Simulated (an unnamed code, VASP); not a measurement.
# Hf2CF2 in two plane-wave programs, part 3 of 3

Aim: how closely do two programs agree when they are given the same cell, functional and k mesh? The cell is taken from a series of runs on this material, whose earlier steps may have relaxed, scaled, displaced or heated it; both programs get it as it stands.

VASP 6.6.1 and the unnamed code.

So far: Set-up; VASP: zone-centre phonons, PBEsol.

## 3. The unnamed code: zone-centre phonons, PBEsol

Level of this step: the unnamed code beside VASP: Kohn-Sham DFT, plane waves, PBEsol (unnamed code).

The unnamed code runs on its PAW soft_1 files.

The same cell, functional, mesh and smearing now go to the unnamed code, which takes its cutoff from its data sets.

input.yaml reads:

```yaml
crystal:
  lattice:
    - [3.234635814, 0.0, 0.0]
    - [-1.617317907, 2.801276787, 0.0]
    - [0.0, 0.0, 33.2]
  atoms:
    - { symbol: C, position: [0.0, 0.0, 0.3012048193] }
    - { symbol: Hf, position: [0.3333333333, 0.6666666667, 0.3372488151] }
    - { symbol: Hf, position: [0.6666666667, 0.3333333333, 0.2651608235] }
    - { symbol: F, position: [0.6666666667, 0.3333333333, 0.3773774124] }
    - { symbol: F, position: [0.3333333333, 0.6666666667, 0.2250322262] }
  periodic: [true, true, false]
kpoints:
  mp_grid: { grid: [12, 12, 1] }
hamiltonian:
  xc: pbesol
  pseudopotentials: { kind: paw, paw: { folder: soft_1 }, xc_functional: pbe }
scf:
  occupations: { method: methfessel_paxton, width: 0.2 }
output:
  eigenvalues: true
phonons:
  method: dfpt
```

Launch:

```sh
> dft run input.yaml --threads 4 --pin off --max-ram 16384MiB --backend cpu --events-out ev --progress --plain --runs-dir out
```

Numbers of over 12 decimals in the logs are rounded to 6 here.

Log:

```text
Warning: crystal.symmetry: narrowed to the stabiliser of the run's FFT grids — unitary ops 12 → 6. A phonons.method: dfpt run fills in the rows of the dynamical matrix that it does not solve by its symmetry operations, which is exact only for operations that map its FFT grids onto themselves: filled in by any other, the frequencies could depend on the order in which like atoms are typed, or, by more than the grids' own error, on where the crystal sits among the grids' points. Excluded: 6 operations. The run can therefore solve more perturbations, solve them on more k-points, or both, and cost more. [rest of the remark cut]
Engine: dft, aarch64-unknown-linux-gnu
Pseudopotentials: kind: paw
Pseudopotential: C, paw, valence charge 4, recommended cutoff 420 eV (normal), soft_1/C.paw
Pseudopotential: Hf, paw, valence charge 26, recommended cutoff 420 eV (normal), soft_1/Hf.paw
Pseudopotential: F, paw, valence charge 7, recommended cutoff 420 eV (normal), soft_1/F.paw
Functional definition: PBEsol
  exchange = pbesol_x
  correlation = pbesol_c
Crystal: 5 atoms, lattice volume = 300.829 Å³
Basis set: ecut = 420 eV, 6003 PW (Γ), exchange–correlation on 48×48×450 points (8 copies of the dense FFT grid, shifted against one another)
Bands: 42, of which v1, the nominal top of the filled ones, is band 35 counted from 1 (34 counted from 0)
Symmetry: 12 space group operations
k-points: 43 of 144 (irreducible under 2 space group operations, time reversal used)
Non-local potential: C, projectors of the file, l = 0: 2, l = 1: 2, l = 2: 1
Non-local potential: Hf, projectors of the file, l = 0: 3, l = 1: 2, l = 2: 2, l = 3: 3
Non-local potential: F, projectors of the file, l = 0: 2, l = 1: 2, l = 2: 1
PAW form: soft (Blöchl's): semilocal exchange-correlation on the pseudo side does not see the compensation charge
PAW frozen core: C, regenerated for the run's functional, and the local potential with it (the file was generated under x = pbe(κ = 0.804, μ = 0.219515), c = pbe(β = 0.066725))
PAW frozen core: Hf, regenerated for the run's functional, and the local potential with it (the file was generated under x = pbe(κ = 0.804, μ = 0.219515), c = pbe(β = 0.066725))
PAW frozen core: F, regenerated for the run's functional, and the local potential with it (the file was generated under x = pbe(κ = 0.804, μ = 0.219515), c = pbe(β = 0.066725))
PAW one-centre angular grid: C, 110 points (default); XC on 64 Gauss nodes
PAW one-centre angular grid: Hf, 590 points (default); XC on 64 Gauss nodes
PAW one-centre angular grid: F, 110 points (default); XC on 64 Gauss nodes
Initial density: superposition of atomic densities (neutral atoms: chi_scale 0, normalization atom)
Initial wavefunctions: pseudopotential atomic-orbital guess
Functional: x = pbesol(κ = 0.804, μ = 0.123457), c = pbesol(β = 0.046)
SCF iter   1: F=—  HF=-33055.436256 eV  |F-HF|=—  |Δ(HF+E_count)|=         —  Δρ=5.51e-2  dr2=1.78e1  ethr=3.10e-3  ⟨swp⟩=11.0  Hψ=10843  notcnv=0
preconditioner: auto → LDOS  [metal: Δε(μ)=0.077 eV  Ē_g=17.574 eV  σ=0.200 eV  W_gap=0.31  n_scr=22 (ndim 8)  ℏωp=17.4 eV  f_vac=0.770  D(μ)=0.77/eV (n_scr^D=6)  β→1.0]
SCF iter   2: F=—  HF=-33060.085509 eV  |F-HF|=—  |Δ(HF+E_count)|=    4.65e0  S|Δr|=    0.00e0  Δρ=9.14e-2  dr2=3.85e1  ethr=3.10e-3  ⟨swp⟩=7.3  Hψ=5485  notcnv=0  defer=70
SCF iter   3: F=—  HF=-33051.535867 eV  |F-HF|=—  |Δ(HF+E_count)|=    8.55e0  S|Δr|=    0.00e0  Δρ=3.26e-2  dr2=3.55e0  ethr=3.10e-3  ⟨swp⟩=5.7  Hψ=5016  notcnv=0  defer=65
SCF iter   4: F=—  HF=-33050.713606 eV  |F-HF|=—  |Δ(HF+E_count)|=   8.22e-1  S|Δr|=    0.00e0  Δρ=8.18e-3  dr2=2.17e-1  ethr=3.10e-3  ⟨swp⟩=3.4  Hψ=4013  notcnv=0  defer=74
SCF iter   5: F=—  HF=-33050.671275 eV  |F-HF|=—  |Δ(HF+E_count)|=   4.23e-2  S|Δr|=    0.00e0  Δρ=3.65e-3  dr2=3.81e-2  ethr=3.10e-4  ⟨swp⟩=2.5  Hψ=3782  notcnv=0  defer=74
SCF iter   6: F=—  HF=-33050.658296 eV  |F-HF|=—  |Δ(HF+E_count)|=   1.30e-2  S|Δr|=    0.00e0  Δρ=1.01e-3  dr2=2.65e-3  ethr=5.44e-5  ⟨swp⟩=3.3  Hψ=3928  notcnv=0  defer=74
SCF iter   7: F=—  HF=-33050.657700 eV  |F-HF|=—  |Δ(HF+E_count)|=   5.96e-4  S|Δr|=    0.00e0  Δρ=2.39e-4  dr2=1.31e-4  ethr=3.78e-6  ⟨swp⟩=3.3  Hψ=4832  notcnv=0  defer=74
SCF iter   8: F=—  HF=-33050.657732 eV  |F-HF|=—  |Δ(HF+E_count)|=   3.21e-5  S|Δr|=    0.00e0  Δρ=1.27e-4  dr2=4.30e-5  ethr=1.88e-7  ⟨swp⟩=4.0  Hψ=5068  notcnv=0  defer=74
SCF iter   9: F=—  HF=-33050.657710 eV  |F-HF|=—  |Δ(HF+E_count)|=   2.22e-5  S|Δr|=    0.00e0  Δρ=3.07e-5  dr2=1.77e-6  ethr=6.14e-8  ⟨swp⟩=2.9  Hψ=3734  notcnv=0  defer=74
SCF iter  10: F=—  HF=-33050.657549 eV  |F-HF|=—  |Δ(HF+E_count)|=   1.61e-4  S|Δr|=    0.00e0  Δρ=1.60e-5  dr2=4.85e-7  ethr=2.53e-9  ⟨swp⟩=4.5  Hψ=5222  notcnv=0  defer=74
SCF iter  11: F=—  HF=-33050.657549 eV  |F-HF|=—  |Δ(HF+E_count)|=   3.96e-7  S|Δr|=    0.00e0  Δρ=2.42e-6  dr2=1.46e-8  ethr=6.93e-10  ⟨swp⟩=3.6  Hψ=3228  notcnv=0  defer=74
SCF iter  12: F=—  HF=-33050.657549 eV  |F-HF|=—  |Δ(HF+E_count)|=   7.43e-8  S|Δr|=    0.00e0  Δρ=5.73e-7  dr2=4.74e-10  ethr=2.08e-11  ⟨swp⟩=5.9  Hψ=5144  notcnv=2  defer=74
SCF iter  13: F=—  HF=-33050.657549 eV  |F-HF|=—  |Δ(HF+E_count)|=   1.19e-8  S|Δr|=    0.00e0  Δρ=1.18e-7  dr2=3.30e-11  ethr=1.00e-12  ⟨swp⟩=5.8  Hψ=5120  notcnv=2  defer=74
SCF iter  14: F=—  HF=-33050.657549 eV  |F-HF|=—  |Δ(HF+E_count)|=  5.09e-10  S|Δr|=    0.00e0  Δρ=5.24e-8  dr2=1.21e-11  ethr=1.00e-12  ⟨swp⟩=16.3  Hψ=32676  notcnv=2
SCF iter  15: F=-33050.657549 eV  HF=-33050.657549 eV  |F-HF|=2.18e-10  |Δ(HF+E_count)|=  1.96e-10  S|Δr|=    0.00e0  Δρ=1.07e-8  dr2=3.86e-13  ethr=1.00e-12  ⟨swp⟩=6.5  Hψ=19376  notcnv=0
SCF 1 converged in 15 iterations: F = -33050.657549 eV  dr2 = 3.86e-13
  Residual-converged pass: ⟨swp⟩=3.6  Hψ=2436  notcnv=2  max |occ|·‖R‖ = 2.1e-8 eV (tolerance 1.0e-8 eV)  dr2=3.86e-13  dr2_onsite=1.81e-13  max |Δocc| = 2.4e-13
  greatest PAW one-centre occupation: 0.998 electrons in one spin orbital (limit 2), on the Hf atom at site 2 (counted from 0), in its partial waves of l = 3
DFPT response loops at Γ: preconditioner auto → none (partly filled bands, converged f_vac=0.782); β = 0.50; Broyden in place of MSR1
SCF converged after 15 iterations
Stability not checked: this state was not tested for a lower state beside it, because cold or Methfessel-Paxton smearing, or corrected tetrahedra, fill the levels in a way that the test cannot read (fill_not_monotonic; see scf.lower_state_search)
Free energy (F): -33050.657549 eV
Harris-Foulkes:  -33050.657549 eV  (|F-HF|=2.18e-10)
Internal energy: -33050.656116 eV  (E = F + TS)
E sigma→0 (E₀):  -33050.657191 eV
Entropy (-TS):   -0.001433 eV (-0.287 meV/atom)
Fermi energy:    -3.655001 eV
--- Per-component energies (eV) ---
  E_band       = -1475.747428
  E_kinetic    = 1302.656778
  E_local      = -330473.566695  (includes V_loc(G=0)·N_el)
  E_nonlocal   = 332.464933
  E_hartree    = 164203.367402
  E_xc         = -729.552579
  E_vxc        = -765.621741  (∫ρ·V_xc dr)
  E_paw        = -15645.690585  (= ΣΔE_a)
  E_vpaw       = -278.417269  (= ΣTr[D̂ρ^β])
  E_aug_tail   = 0.001696  (compensation charges beyond the density's cutoff)
  E_ewald      = 147957.054837
  E_core_change = 2.608098  (= ΣΔE_core)
  E_smearing   = -0.001433  (= −TS)
  E_closure    = -0.000000  (closes the sum)
  Σ components = -33050.657549   (vs F -33050.657549, Δ=0.00e0)
--- Band table (eV; the first three rows and the last of 43) ---
  k-point 0: bands = [... 31 lower, -8.5535, -7.0202, -7.0202, -3.3861, -3.3861, -3.0536, -2.1671, -2.0072, ... 3 higher]
  k-point 1: bands = [... 31 lower, -8.4752, -7.2726, -7.0411, -3.7161, -3.2153, -2.9966, -1.9433, -1.8821, ... 3 higher]
  k-point 2: bands = [... 31 lower, -8.2971, -7.7897, -7.0781, -4.3591, -2.8197, -2.7259, -1.7744, -1.5793, ... 3 higher]
  k-point 42: bands = [... 31 lower, -8.6032, -8.0419, -7.5307, -3.6581, -3.6436, -0.6025, -0.5992, -0.4973, ... 3 higher]
  ° read free of the cell's end (the report's vacuum.weakly_bound_levels)
--- Phonons (Γ-DFPT): 10 representative perturbations + reference, on 43 of 144 k-points (Σ response iterations 53) ---
  ASR residual: 2.136e-5 → 0.000e0 eV/Å²; symmetrization residual: 3.948e-6 eV/Å²
  The last average, over the group as it would stand without the narrowing to the FFT grids, took up to 9.249e-7 eV/Å² of the zone centre's force constants
  ASR residual per site (eV/Å²): 2.01e-5 8.08e-6 8.87e-6 6.11e-6 2.14e-5
  Γ frequencies (cm⁻¹): 0.00 0.00 0.00 133.63 133.63 188.68 210.29 210.29 223.25 223.25 396.00 396.25 617.30 686.19 686.19
  non-analytic LO–TO correction: not included (Born effective charges unavailable; polar crystals: no LO–TO splitting at Γ)
```

Run time: 2.9 min. Hardware: 4 threads of Arm Neoverse V2, shared host; peak memory 2 GiB.

The column dr2 measures how far the density is from self-consistency, as an energy; F and HF (Harris–Foulkes) agree once it is small.

## 4. Comparison

Known differences besides the potentials themselves: the unnamed code cuts the interaction across the vacuum, VASP repeats the sheet with a dipole correction (LDIPOL); the data sets hold 70 valence electrons in the unnamed code (on its PAW soft_1 files) and 38 in VASP; the cutoff is 420 eV in the unnamed code and 600 eV in VASP; the unnamed code makes its cores anew for this functional, VASP keeps those of its PBE data sets. Total energies have different zeros and are not compared.

Compared:

```
                              quantity  unnamed   VASP  difference
frequency 1 of the sorted lists (cm⁻¹)     0.0  -217.5      +217.5
```

That frequency is where the two lists differ most. Here are all the zone-centre modes by rising frequency (cm⁻¹; imaginary ones negative). Three are rigid translations and should lie at zero:

```
program                                                                                                   modes
 unnamed      0.0, 0.0, 0.0, 133.6, 133.6, 188.7, 210.3, 210.3, 223.2, 223.2, 396.0, 396.2, 617.3, 686.2, 686.2
   VASP  -217.5, -0.3, -0.3, 133.6, 133.6, 189.3, 210.8, 210.8, 217.7, 217.7, 379.6, 392.3, 606.7, 691.9, 691.9
```

Not compared: the zone-centre modes one by one (VASP has an acoustic mode far from zero). Where the cell holds vacuum, a pressure given here is an average over it and none of the material.

## 5. Summary of results

| Property | Result |
| --- | --- |
| difference in frequency 1 of the sorted lists (zone-centre phonons, PBEsol) | 218 cm⁻¹ |

**Reading.** The difference in frequency 1 of the sorted lists is 218 cm⁻¹ (zone-centre phonons, PBEsol). The data sets hold unlike numbers of valence electrons (70 in the unnamed code and 38 in VASP), so part of the differences may come from the potentials. What causes the difference of the zone-centre phonons, PBEsol pair stays open here. Such differences can come from data sets, numerical settings and the points named under the comparisons, not from the functional's error against experiment.

## Rerun: the dipole correction in a response run

The run discussed here is from an earlier part, so its input isn't shown above.

The input of VASP's phonon run of Hf2CF2 at PBEsol combines linear response (IBRION = 8) with the dipole correction (LDIPOL). VASP doesn't warn of that, but in this version the combination can spoil the modes that move atoms along the normal. The modes show it: a free slab can be moved in any direction at no cost, so three of them must be zero, yet only two lie within 10 cm⁻¹ of zero.

The rerun leaves the dipole correction out. Changes to INCAR:

```diff
-LDIPOL = .TRUE.
-IDIPOL = 3
-DIPOL = 0.5 0.5 0.301
-LVHAR = .TRUE.
```

VASP rounds the bands to 32 for these ranks. Before and after:

| run | LDIPOL |
| --- | --- |
| first run | on |
| rerun | off |
| finite displacements | on |

The modes in cm⁻¹, with imaginary ones negative and each column sorted, so that a row need not be the same vibration throughout:

| no. | first run | rerun | finite displacements | unnamed code, unchanged |
| --- | --- | --- | --- | --- |
| 1 | -217.5 | -0.3 | -0.1 | 0.0 |
| 2 | -0.3 | -0.3 | -0.1 | 0.0 |
| 3 | -0.3 | 0.0 | 0.0 | 0.0 |
| 4 | 133.6 | 133.6 | 133.6 | 133.6 |
| 5 | 133.6 | 133.6 | 133.6 | 133.6 |
| 6 | 189.3 | 188.2 | 188.3 | 188.7 |
| 7 | 210.8 | 210.8 | 204.7 | 210.3 |
| 8 | 210.8 | 210.8 | 204.7 | 210.3 |
| 9 | 217.7 | 217.7 | 218.1 | 223.2 |
| 10 | 217.7 | 217.7 | 218.1 | 223.2 |
| 11 | 379.6 | 391.1 | 391.7 | 396.0 |
| 12 | 392.3 | 394.3 | 391.9 | 396.2 |
| 13 | 606.7 | 622.7 | 619.3 | 617.3 |
| 14 | 691.9 | 691.9 | 687.4 | 686.2 |
| 15 | 691.9 | 691.9 | 687.4 | 686.2 |

Finite displacements (IBRION = 6) are an independent check, and do work with the dipole correction. Row by row, the rerun and that check differ most at no. 7 (210.8 against 204.7 cm⁻¹) and no. 8 (210.8 against 204.7 cm⁻¹). Where the two methods differ, the frequency stays in doubt. The first run was on 2 MPI ranks of Intel Xeon 6975P-C (Granite Rapids), shared host. The new runs used another build of VASP 6.6.1, on 16 MPI ranks of AMD EPYC (Zen 3) in a virtual machine, shared host.

Row by row, the first run and the rerun differ most at no. 1 (-217.5 against -0.3 cm⁻¹), no. 11 (379.6 against 391.1 cm⁻¹) and no. 13 (606.7 against 622.7 cm⁻¹). Row by row, the rerun and the unnamed code differ most at no. 14 (691.9 against 686.2 cm⁻¹) and no. 15 (691.9 against 686.2 cm⁻¹). These values supersede the first ones. Other numbers and conclusions above still rest on the first settings, and may be off too.

[Lines on the potential files, build, host, timing and source positions are cut from VASP's logs without a mark.]

[Logs are printed without paths, hosts, clocks, repeated set-up lines and the standing remarks that a program may print on its own settings, such as how far it seeks lower states.]

[Hosts, paths, dates, database ids (printed as entryN), source tags and the programs' standing remarks are cut or masked in the printed files.]

[VASP runs that did not converge can be left out without a line of their own.]
